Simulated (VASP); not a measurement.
# ZrSe2 (P-3m1) in VASP: G0W0 quasiparticle levels with LDA

Aim: the G0W0 quasiparticle levels of ZrSe2 with LDA.

Everything below comes from runs of VASP 6.6.1. Logs are shortened: lines on timing, memory, paths and dates and some standing lists are left out, and cuts for length are marked.

## Step 1: The cell of the first run

The structure is trigonal, space group P-3m1 (No. 164). The conventional cell has a = 3.788 Å, b = 3.788 Å, c = 6.180 Å, α = 90.00°, β = 90.00°, γ = 120.00°. Zr (site symmetry -3m) has 6 Se at 2.69 Å within 3.5 Å. Within 3.5 Å of Se (site symmetry 3m) lie 3 Zr at 2.69 Å.

## Step 2: G0W0 quasiparticle levels, LDA

Input file POSCAR:

```
ZrSe2
1.0
    3.7881123196      0.0000000000      0.0000000000
   -1.8940561598      3.2806015011      0.0000000000
    0.0000000000      0.0000000000      6.1800627021
Zr Se
1 2
Direct
    0.0000000000      0.0000000000      0.0000000000
    0.3333333333      0.6666666667      0.2538098226
    0.6666666667      0.3333333333      0.7461901774
```

Input file INCAR.step1:

```
  PREC = Accurate
  ENCUT = 500
  EDIFF = 1E-8
  ISMEAR = 0
  SIGMA = 0.01
  LREAL = False
  LASPH = True
  NELM = 100
  ALGO = Normal
  LWAVE = True
  LCHARG = False
  GGA = CA
```

Input file INCAR.step2:

```
  PREC = Accurate
  ENCUT = 500
  EDIFF = 1E-8
  ISMEAR = 0
  SIGMA = 0.01
  LREAL = False
  LASPH = True
  NELM = 1
  ALGO = Exact
  LWAVE = True
  LCHARG = False
  GGA = CA
  NBANDS = 42
  LOPTICS = True
  ISTART = 1
```

Input file INCAR.step3:

```
  PREC = Accurate
  ENCUT = 500
  EDIFF = 1E-8
  ISMEAR = 0
  SIGMA = 0.01
  LREAL = False
  LASPH = True
  ALGO = EVGW0
  LWAVE = False
  LCHARG = False
  GGA = CA
  NELMGW = 1
  NBANDS = 42
  ENCUTGW = 60
  NOMEGA = 48
  PRECFOCK = Fast
  ISTART = 1
  NBANDSGW = 20
```

Input file KPOINTS:

```
Automatic mesh
0
Gamma
  6 6 2
```

Potentials or basis: VASP PAW LDA potentials, release 64 (Zr_sv_GW, Se_GW).

Started as:

```bash
$ cat potpaw_LDA.64/Zr_sv_GW/POTCAR potpaw_LDA.64/Se_GW/POTCAR > POTCAR
$ cp INCAR.step1 INCAR
$ mpirun -np 1 vasp_std > vasp.out
$ cp INCAR.step2 INCAR
$ mpirun -np 1 vasp_std > vasp.out
$ cp INCAR.step3 INCAR
$ mpirun -np 1 vasp_std > vasp.out
```

OUTCAR:

```text
PREC = Accurate
   ENCUT = 500
   EDIFF = 1E-8
   ISMEAR = 0
   LREAL = False
   LASPH = True
   GGA = CA
   NELMGW = 1
   ENCUTGW = 60
   PRECFOCK = Fast
   ISTART = 1

 ion  position               nearest neighbor table
   1  0.000  0.000  0.000-   2 2.69   3 2.69   2 2.69   3 2.69   3 2.69   2 2.69
   2  0.333  0.667  0.254-   1 2.69   1 2.69   1 2.69
   3  0.667  0.333  0.746-   1 2.69   1 2.69   1 2.69

  LATTYP: Found a hexagonal cell.
 ALAT       =     3.7881123196
 C/A-ratio  =     1.6314359715

  Lattice vectors:

 A1 = (   3.7881123196,   0.0000000000,   0.0000000000)
 A2 = (  -1.8940561598,   3.2806015011,   0.0000000000)
 A3 = (   0.0000000000,   0.0000000000,   6.1800627021)

Analysis of symmetry for initial positions (statically):
=====================================================================
 Subroutine PRICEL returns:
 Original cell was already a primitive cell.

 Routine SETGRP: Setting up the symmetry group for a
 hexagonal supercell.

 Subroutine GETGRP returns: Found 12 space group operations
 (whereof 12 operations were pure point group operations)
 out of a pool of 24 trial point group operations.

The static configuration has the point symmetry D_3d.

Analysis of symmetry for dynamics (positions and initial velocities):
=====================================================================
 Subroutine PRICEL returns:
 Original cell was already a primitive cell.

 Routine SETGRP: Setting up the symmetry group for a
 hexagonal supercell.

 Subroutine GETGRP returns: Found 12 space group operations
 (whereof 12 operations were pure point group operations)
 out of a pool of 24 trial point group operations.

The dynamic configuration has the point symmetry D_3d.

 Subroutine INISYM returns: Found 12 space group operations
 (whereof 12 operations are pure point group operations),
 and found     1 'primitive' translations

----------------------------------------------------------------------------------------

                                     Primitive cell

  volume of cell :      76.8014

  direct lattice vectors                    reciprocal lattice vectors
     3.788112320  0.000000000  0.000000000     0.263983725  0.152411075  0.000000000
    -1.894056160  3.280601501  0.000000000     0.000000000  0.304822149  0.000000000
     0.000000000  0.000000000  6.180062702     0.000000000  0.000000000  0.161810656

  length of vectors
     3.788112320  3.788112320  6.180062702     0.304822149  0.304822149  0.161810656

  position of ions in fractional coordinates (direct lattice)
     0.000000000  0.000000000  0.000000000
     0.333333333  0.666666667  0.253809823
     0.666666667  0.333333333  0.746190177

  ion indices of the primitive-cell ions
   primitive index   ion index
                 1           1
                 2           2
                 3           3

----------------------------------------------------------------------------------------

 KPOINTS: Automatic mesh

Automatic generation of k-mesh.
 Grid dimensions read from file:
 generate k-points for:    6    6    2

 Generating k-lattice:

  Cartesian coordinates                     Fractional coordinates (reciprocal lattice)
     0.043997287  0.025401846  0.000000000     0.166666667  0.000000000  0.000000000
     0.000000000  0.050803692  0.000000000     0.000000000  0.166666667  0.000000000
     0.000000000  0.000000000  0.080905328     0.000000000  0.000000000  0.500000000

  Length of vectors
     0.050803692  0.050803692  0.080905328

  Shift w.r.t. Gamma in fractional coordinates (k-lattice)
     0.000000000  0.000000000  0.000000000

 Subroutine IBZKPT returns following result:
 ===========================================

 Found     14 irreducible k-points:

 Following reciprocal coordinates:
            Coordinates               Weight
  0.000000  0.000000  0.000000      1.000000
  0.166667  0.000000  0.000000      6.000000
  0.333333  0.000000  0.000000      6.000000
  0.500000  0.000000  0.000000      3.000000
  0.166667  0.166667  0.000000      6.000000
  0.333333  0.166667  0.000000     12.000000
  0.333333  0.333333  0.000000      2.000000
  0.000000  0.000000  0.500000      1.000000
  0.166667  0.000000  0.500000      6.000000
  0.333333  0.000000  0.500000      6.000000
  0.500000  0.000000  0.500000      3.000000
  0.166667  0.166667  0.500000      6.000000
  0.333333  0.166667  0.500000     12.000000
  0.333333  0.333333  0.500000      2.000000
   k-points           NKPTS =     14   k-points in BZ     NKDIM =     72   number of bands    NBANDS=     42
   number of dos      NEDOS =    301   number of ions     NIONS =      3
   total plane-waves  NPLWV =  37632
   dimension x,y,z NGX =    28 NGY =   28 NGZ =   48
   dimension x,y,z NGXF=    56 NGYF=   56 NGZF=   96
   ions per type =               1   2
   NGX,Y,Z   is equivalent  to a cutoff of  12.29, 12.29, 12.91 a.u.
   NGXF,Y,Z  is equivalent  to a cutoff of  24.58, 24.58, 25.82 a.u.
 SYSTEM =  unknown system
   PREC   = accura    normal or accurate (medium, high low for compatibility)
   ISTART =      1    job   : 0-new  1-cont  2-samecut
   ICHARG =      0    charge: 1-file 2-atom 10-const
   ISPIN  =      1    spin polarized calculation?
   LNONCOLLINEAR =      F non collinear calculations
   LSORBIT =      F    spin-orbit coupling
   LASPH  =      T    aspherical Exc in radial PAW
   ENCUT  =  500.0 eV  36.75 Ry    6.06 a.u.   6.91  6.91 11.27*2*pi/ulx,y,z
   NELM   =     60;   NELMIN=  2; NELMDL=  0     # of ELM steps
   EDIFF  = 0.1E-07   stopping-criterion for ELM
   LREAL  =      F    real-space projection
   EDIFFG = 0.1E-06   stopping-criterion for IOM
   NSW    =      0    number of steps for IOM
   IBRION =     -1    ionic relax: 0-MD 1-quasi-New 2-CG
   NFREE  =      0    steps in history (QN), initial steepest desc. (CG)
   ISIF   =      0    stress and relaxation
   ISYM   =      3    0-nonsym 1-usesym 2-fastsym
   POTIM  = 0.5000    time-step for ionic-motion
   TEBEG  =    0.0;   TEEND  =   0.0 temperature during run
   PSTRESS=    0.0 pullay stress
   NELECT =      24.0000    total number of electrons
   NUPDOWN=      -1.0000    fix difference up-down
   EMIN   =  10.00;   EMAX   =-10.00  energy-range for DOS
   EFERMI =   0.00;   METHOD = LEGACY
   ISMEAR =     0;   SIGMA  =   0.01  broadening in eV -4-tet -1-fermi 0-gaus
   EFERMI_NEDOS =   21; number of points for ismear=-14 and -15
   IALGO  =     38    algorithm
   IMIX   =      4    mixing-type and parameters
     AMIX     =   0.40;   BMIX     =  1.00
     AMIX_MAG =   1.60;   BMIX_MAG =  1.00
  volume/ion in A,a.u.               =      25.60       172.76
  Fermi-wavevector in a.u.,A,eV,Ry     =   1.110935  2.099364 16.792007  1.234178
  Thomas-Fermi vector in A             =   2.247493
   LORBIT       =      0    0 simple, 1 ext, 2 COOP (PROOUT), +10 PAW based schemes
   GGA     = CA    functional components
   LHFCALC =     T    Hartree Fock is set to
   PRECFOCK=fast      Normal, Fast or Accurate (Low or Medium for compatibility)
   ENCUT4O =  -1.0   cutoff for four orbital integrals eV
   NKREDX  =     1    reduce k-point grid by
   NKREDY  =     1    reduce k-point grid by
   NKREDZ  =     1    reduce k-point grid by
   AEXX    =    1.0000 exact exchange contribution
   HFSCREEN=    0.0000 screening length (either q_TF or 0.3 A-1)
   HFSCREENC=   0.0000 screening length for correlation (either q_TF or 0.3 A-1)
   ENCUTFOCK=  -1.0 apply spherical cutoff to Coloumb kernel
   IVDW    =     0    specifies the selected vdW correction
   LEPSILON=     F    determine dielectric tensor
   LRPA    =     F    only Hartree local field effects (RPA)
   LRPAFORCE           =     F    calculate RPA forces
   ENCUTGW             =  60.0    cutoff for response function in eV
   ENCUTGWSOFT         =  48.0    soft cutoff for Coulomb kernel in GW response function in eV
   ENCUTLF             =  -1.0    cutoff for local field effects
   NELMGW              =     1    number of iterations in solving QP/BSE equation
   NELMHF              =     1    number of iterations in the inner HF iteration
   NKREDLFX            =     1    NKREDLFY  =   1   NKREDLFZ  =   1
 non-spin polarized calculation
 Gauss-broadening in eV      SIGMA  =   0.01
  energy-cutoff  :      500.00
  volume of cell :       76.80
 maximum number of plane-waves:      1965
 NGX is ok and might be reduce to    28
  NGX = 16; NGY = 16; NGZ = 28
   NGX = 13   NGY = 13   NGZ = 23
 maximum number of plane-waves:        97
 NGX is ok and might be reduce to    10

 QP shifts <psi_nk| G(iteration)W_0 |psi_nk>: iteration 1
 for sc-GW calculations column KS-energies equals QP-energies in previous step
 and V_xc(KS)=  KS-energies - (<T + V_ion + V_H > + <T+V_H+V_ion>^1  + <V_x>^1)

 k-point   1 :       0.0000    0.0000    0.0000
  band No.  KS-energies  QP-energies   sigma(KS)   V_xc(KS)     V^pw_x(r,r')   Z            occupation Imag(sigma)

      1     -45.0144     -46.4967     -23.0431     -20.5391     -34.2099       0.5920       2.0000       1.6938
      2     -23.2197     -23.7757     -20.2075     -19.3629     -27.4964       0.6584       2.0000       1.0536
      3     -23.1046     -23.6759     -20.3690     -19.5096     -27.5231       0.6648       2.0000       0.8981
      4     -23.1046     -23.6759     -20.3690     -19.5096     -27.5231       0.6648       2.0000       0.8981
      5      -9.0448      -8.8770     -12.4321     -12.6801     -19.8964       0.6769       2.0000       1.7540
      6      -7.7810      -7.5753     -13.0850     -13.3900     -19.9713       0.6747       2.0000       1.3800
[... 12 lines left out ...]
     19       9.1247      10.1782      -8.0591      -9.3693      -4.6496       0.8041       0.0000      -0.3058
     20      13.0770      14.3733      -8.1356      -9.7637      -4.3252       0.7962       0.0000      -0.4492

 k-point   2 :       0.1667    0.0000    0.0000
  band No.  KS-energies  QP-energies   sigma(KS)   V_xc(KS)     V^pw_x(r,r')   Z            occupation Imag(sigma)

      1     -45.0111     -46.4983     -23.0452     -20.5422     -34.2103       0.5942       2.0000       1.6976
      2     -23.2083     -23.7717     -20.2319     -19.3777     -27.5021       0.6595       2.0000       1.0298
      3     -23.1529     -23.7190     -20.3065     -19.4524     -27.5173       0.6627       2.0000       0.9491
      4     -23.1150     -23.6875     -20.3600     -19.4984     -27.5239       0.6645       2.0000       0.9053
      5      -8.8024      -8.6337     -12.5513     -12.8008     -19.8926       0.6762       2.0000       1.6745
      6      -7.8033      -7.5850     -13.0711     -13.3950     -19.9861       0.6741       2.0000       1.3886
[... 12 lines left out ...]
     19      10.7870      12.1078      -9.0052     -10.6697      -5.2526       0.7935       0.0000      -0.4391
     20      12.7086      13.9798      -8.3188      -9.9178      -4.3395       0.7950       0.0000      -0.5198
[... 246 lines left out ...]
      3     -23.1759     -23.7526     -20.2960     -19.4233     -27.5168       0.6609       2.0000       0.9635
      4     -23.1696     -23.7481     -20.3083     -19.4346     -27.5218       0.6622       2.0000       0.9491
      5      -8.0405      -7.8050     -12.9216     -13.2722     -19.9849       0.6716       2.0000       1.4673
      6      -7.7715      -7.5571     -13.1214     -13.4383     -19.9793       0.6766       2.0000       1.3698
[... 12 lines left out ...]
     19      11.1300      12.5203      -9.0564     -10.8035      -5.2017       0.7958       0.0000      -0.4633
     20      12.4786      13.7399      -8.4584     -10.0507      -4.4864       0.7922       0.0000      -0.5177

 k-point  14 :       0.3333    0.3333    0.5000
  band No.  KS-energies  QP-energies   sigma(KS)   V_xc(KS)     V^pw_x(r,r')   Z            occupation Imag(sigma)

      1     -44.9998     -46.5052     -23.0529     -20.5531     -34.2115       0.6022       2.0000       1.7109
      2     -23.2351     -23.8001     -20.2131     -19.3598     -27.5114       0.6622       2.0000       1.0306
      3     -23.2351     -23.8001     -20.2131     -19.3598     -27.5114       0.6622       2.0000       1.0306
      4     -23.1685     -23.7582     -20.3190     -19.4304     -27.5232       0.6636       2.0000       0.9454
      5      -7.8339      -7.6015     -13.0625     -13.4075     -19.9955       0.6735       2.0000       1.4005
      6      -7.8339      -7.6015     -13.0625     -13.4075     -19.9955       0.6735       2.0000       1.4005
[... 12 lines left out ...]
     19      11.5978      12.9704      -9.2153     -10.9564      -5.0392       0.7883       0.0000      -0.5533
     20      11.7509      12.7264      -7.3169      -8.5365      -3.6772       0.7998       0.0000      -0.3755
```

Run time: 4.7 min. Hardware: 1 thread of Intel Xeon 6975P-C (Granite Rapids), shared host; peak memory 1.2 GiB.

Results:

* Quasiparticle gap: 1.09 eV
* Least direct quasiparticle gap: 2.05 eV
* Band gap of the starting levels on the mesh: 0.20 eV
* Least direct gap of the starting levels on the mesh: 0.95 eV

Caveat: the k points lie up to 0.51 Å⁻¹ apart; screening cutoff and mesh are small and nothing is extrapolated, so the quasiparticle values aren't converged.

Follow-up:

There is a warning in the output of the VASP run above:

```
Automatic setting of frequency mesh for GW failed. Frequency mesh
properly not suitable for determining QP energies. Consider
increasing number of kpoints.
```

The frequency grid, with NOMEGA = 48 and OMEGAMAX left to VASP, is too coarse for a Kohn–Sham gap of 0.20 eV. By default VASP stretches the grid to reach the deepest valence level, and Zr_sv_GW holds deep semicore states, so few points are left for the transitions near the gap. The warning speaks of k-points, but it appears when OMEGAMAX/NOMEGA is more than about half the Kohn–Sham gap, and a denser frequency grid ends it on the same k mesh.

The run was repeated with these lines in the INCAR, and nothing else changed:

```
NOMEGA = 336
OMEGAMAX = 30
```

The warning no longer appears. A third run, with NOMEGA = 512, tests whether that is enough.

|  | first run | second run | third run |
| --- | --- | --- | --- |
| quasiparticle gap (eV) | 1.09 | 0.88 | 0.87 |
| least direct quasiparticle gap (eV) | 2.05 | 1.82 | 1.80 |

The coarse grid made the gap 0.21 eV wider than the second run's. Refining further moves it by only 0.01 eV, so about 0.87 eV is the value to keep from these settings. The k mesh, the bands and the response cutoff are unchanged, so this says nothing about their convergence.

All runs used VASP 6.6.1, the later ones in a build with local bug fixes that don't change this comparison. The second took 6.8 min on one core of an Intel Xeon 6975P-C, on a shared host.
